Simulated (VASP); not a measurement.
# Mg2ZnO3 (P-3m1) in VASP: notebook, part 2 of 2

VASP 6.6.1.

## Step 4: Single point, PBEsol+D4+U

File INCAR:

```
PREC = Accurate ; ENCUT = 600
EDIFF = 1E-6 ; ISMEAR = 0
SIGMA = 0.01 ; LREAL = F
LASPH = T ; NELM = 200
ALGO = Normal ; ISIF = 2
LWAVE = F ; LCHARG = F
LDAU = T ; LDAUTYPE = 2
LDAUL = -1 2 -1 ; LDAUU = 0 6 0
LDAUJ = 0 0 0 ; LDAUPRINT = 1
GGA = PS ; IVDW = 13
NBANDS = 34 ; GGA_COMPAT = F
```

File KPOINTS:

```
regular mesh
0
Gamma
  7 7 3
```

File POSCAR:

```
Mg2ZnO3
1.0
    3.0329985900      0.0000000000      0.0000000000
   -1.5164993000      2.6266538300      0.0000000000
    0.0000000000      0.0000000000      7.4033160000
Mg Zn O
2 1 3
Direct
    0.3333333291      0.6666666692      0.6657999996
    0.6666666709      0.3333333308      0.3342000004
    0.0000000000      0.0000000000      0.0000000000
    0.3333333291      0.6666666692      0.1726189994
    0.6666666709      0.3333333308      0.8273810006
    0.0000000000      0.0000000000      0.5000000000
```

Potentials or basis: VASP PAW PBE potentials, release 64 (Mg_sv, Zn, O).

Run with:

```console
> cat potpaw_PBE.64/Mg_sv/POTCAR potpaw_PBE.64/Zn/POTCAR potpaw_PBE.64/O/POTCAR > POTCAR
> mpirun -np 1 vasp_std > vasp.out
```

OUTCAR:

```text
PREC = Accurate
   ENCUT = 600
   EDIFF = 1E-6
   ISMEAR = 0
   LREAL = F
   LASPH = T
   NELM = 200
   ISIF = 2
   GGA = PS
   IVDW = 13

 ion  position               nearest neighbor table
   1  0.333  0.667  0.666-   5 2.12   5 2.12   5 2.12
   2  0.667  0.333  0.334-   4 2.12   4 2.12   4 2.12
   3  0.000  0.000  0.000-   4 2.17   5 2.17   4 2.17   5 2.17   5 2.17   4 2.17
   4  0.333  0.667  0.173-   2 2.12   2 2.12   2 2.12   3 2.17   3 2.17   3 2.17
   5  0.667  0.333  0.827-   1 2.12   1 2.12   1 2.12   3 2.17   3 2.17   3 2.17
   6  0.000  0.000  0.500-
[... 981 lines left out ...]
  -------------------------------------------------------------------------------------
  Total      -4.20788    -4.20788    -4.25681     0.00000     0.00000    -0.00000
  in kB    -114.30684  -114.30684  -115.63605     0.00000     0.00000    -0.00000
  external pressure =     -114.75 kB  Pullay stress =        0.00 kB

 VOLUME and BASIS-vectors are now :
 -----------------------------------------------------------------------------
  energy-cutoff  :      600.00
  volume of cell :       58.98
      direct lattice vectors                 reciprocal lattice vectors
     3.032998590  0.000000000  0.000000000     0.329706714  0.190356261  0.000000000
    -1.516499300  2.626653830  0.000000000     0.000000000  0.380712520  0.000000000
     0.000000000  0.000000000  7.403316000     0.000000000  0.000000000  0.135074607

 POSITION                                       TOTAL-FORCE (eV/Angst)
 -----------------------------------------------------------------------------------
     -0.00000      1.75110      4.92913        -0.000000      0.000000      0.051006
      1.51650      0.87555      2.47419        -0.000000     -0.000000     -0.051006
      0.00000      0.00000      0.00000         0.000000      0.000000      0.000000
     -0.00000      1.75110      1.27795         0.000000      0.000000     -0.632149
      1.51650      0.87555      6.12536         0.000000      0.000000      0.632149
      0.00000      0.00000      3.70166         0.000000      0.000000      0.000000
 -----------------------------------------------------------------------------------
    total drift:                                0.000000      0.000000      0.000000

  FREE ENERGIE OF THE ION-ELECTRON SYSTEM (eV)
  ---------------------------------------------------
  free  energy   TOTEN  =       -35.0682913456 eV

  energy  without entropy=      -35.0682913456  energy(sigma->0) =      -35.06829135
```

OSZICAR:

```text
N       E                     dE             d eps       ncg     rms          rms(c)
DAV:   1     0.618952099950E+03    0.61895E+03   -0.32176E+04  1392   0.218E+03
DAV:   2     0.340244126494E+02   -0.58493E+03   -0.55890E+03  1424   0.583E+02
DAV:   3    -0.336752452432E+02   -0.67700E+02   -0.66927E+02  1982   0.176E+02
DAV:   4    -0.382479698998E+02   -0.45727E+01   -0.45213E+01  1858   0.389E+01
DAV:   5    -0.385681492726E+02   -0.32018E+00   -0.32002E+00  1746   0.646E+00    0.147E+01
DAV:   6    -0.342835762582E+02    0.42846E+01   -0.10111E+01  1772   0.686E+01    0.846E+00
DAV:   7    -0.344762294492E+02   -0.19265E+00   -0.30900E+00  1686   0.104E+01    0.490E+00
DAV:   8    -0.344382370243E+02    0.37992E-01   -0.44415E-01  1632   0.443E+00    0.170E+00
DAV:   9    -0.344075684030E+02    0.30669E-01   -0.57128E-02  1752   0.217E+00    0.430E-01
DAV:  10    -0.344057588197E+02    0.18096E-02   -0.20045E-02  1528   0.778E-01    0.120E-01
DAV:  11    -0.344058590690E+02   -0.10025E-03   -0.12420E-03  1726   0.239E-01    0.529E-02
DAV:  12    -0.344058521127E+02    0.69563E-05   -0.99869E-05  1500   0.771E-02    0.408E-02
DAV:  13    -0.344058403305E+02    0.11782E-04   -0.35442E-05  1440   0.376E-02    0.181E-02
DAV:  14    -0.344058370790E+02    0.32514E-05   -0.68604E-06  1458   0.206E-02    0.724E-03
DAV:  15    -0.344058365784E+02    0.50067E-06   -0.32625E-06  1336   0.131E-02
   1 F= -.35068291E+02 E0= -.35068291E+02  d E =0.000000E+00
```

Run time: 40 s. Hardware: 1 thread of Intel Xeon Platinum 8488C (Sapphire Rapids), shared host; peak memory 0.2 GiB.

What came out:

* Free energy: -35.0683 eV
* Pressure: -11.5 GPa
* Largest force: 0.632 eV/Å
* Band gap on the k mesh: 3.14 eV, indirect (least direct gap 3.26 eV)
* Dispersion energy per atom: -0.110 eV

Forces in eV/Å, atoms in the order of the input:
```
Mg   0.000  0.000  0.051
Mg   0.000  0.000 -0.051
Zn   0.000  0.000  0.000
O    0.000  0.000 -0.632
O    0.000  0.000  0.632
O    0.000  0.000  0.000
```

Levels at points of the mesh, in eV from the valence-band top:
```
           k point  band 21  band 22  band 23  band 24  band 25  band 26  band 27  band 28  band 29  band 30
(0.00, 0.00, 0.00)    -0.19    -0.17    -0.17    -0.12    -0.12     3.14     6.55     6.76    11.27    11.97
```

Eigenvalues of the final occupation matrices:
```csv
site,spin,trace,eigenvalues
site 3 d,1,5.02,0.99 0.99 0.99 1.02 1.02
site 3 d,2,5.02,0.99 0.99 0.99 1.02 1.02
```

Caveat: the cutoff is under 1.25 times the usual one of these potentials, so pressure, stress and relaxed cells hold a basis-set (Pulay) error; the PAW data sets were made with another functional, which shifts forces and pressure a little.

## Step 5: Summary

| potentials or basis | U | cutoff (eV) | second run | gap on the mesh (eV) | pressure (GPa) | largest force (eV/Å) |
| --- | --- | --- | --- | --- | --- | --- |
| VASP PAW PBE potentials, release 64 (Mg, Zn, O) | Zn d U = 8.0 eV | 520 | - | 3.21 | -13.3 | 0.79 |
| VASP PAW PBE potentials, release 64 (Mg_sv, Zn, O) | Zn d U = 4.0 eV | 600 | valence_matched | 3.05 | -10.0 | 0.45 |
| VASP PAW PBE potentials, release 64 (Mg_sv, Zn, O) | Zn d U = 6.0 eV | 600 | valence_matched | 3.14 | -11.5 | 0.63 |

Alike in all rows: task single point; level PBEsol+D4+U; no spin polarisation; cell as given; k mesh 7 × 7 × 3; smearing gaussian 0.01 eV.

Caveats: the PAW data sets were made with another functional, which shifts forces and pressure a little; the cutoff is under 1.25 times the usual one of these potentials, so pressure, stress and relaxed cells hold a basis-set (Pulay) error (some runs).

Absolute energies hang on the potentials; compare differences alone.

A closer look at the VASP input:

There is a fault in the input of some of the VASP runs behind these results. With these potentials the plane-wave cutoff is too low for an accurate stress. An incomplete basis shows most in the stress, where it acts as a false pressure (Pulay stress), and so also in a relaxed cell. The usual choice for stresses is about 1.3 times the largest ENMAX.

The runs in the next table were repeated with the change shown and all else as before. No other runs are compared here.

| run | change | quantity | first run | second run |
| --- | --- | --- | --- | --- |
| Mg2ZnO3, PBEsol+U+D4, 7×7×3 mesh, Mg_sv, LDAUU 0 4 0; its input isn't in this part, but step 5 uses its results | ENCUT 600 → 650 | pressure (GPa) | -9.99 | -10.24 |
| step 4: Mg2ZnO3, PBEsol+U+D4, 7×7×3 mesh, Mg_sv, LDAUU 0 6 0 | ENCUT 600 → 650 | pressure (GPa) | -11.47 | -11.72 |

As far as this setting goes, the second runs' values are the better ones. The other settings and the input cells are as before, and weren't tested. What the text above works out from the first values needs another look.

All runs used VASP 6.6.1, the later ones in a build with local bug fixes that don't change this comparison. The second runs took 40 s to 43 s each on one core of an Intel Xeon, on a shared host.
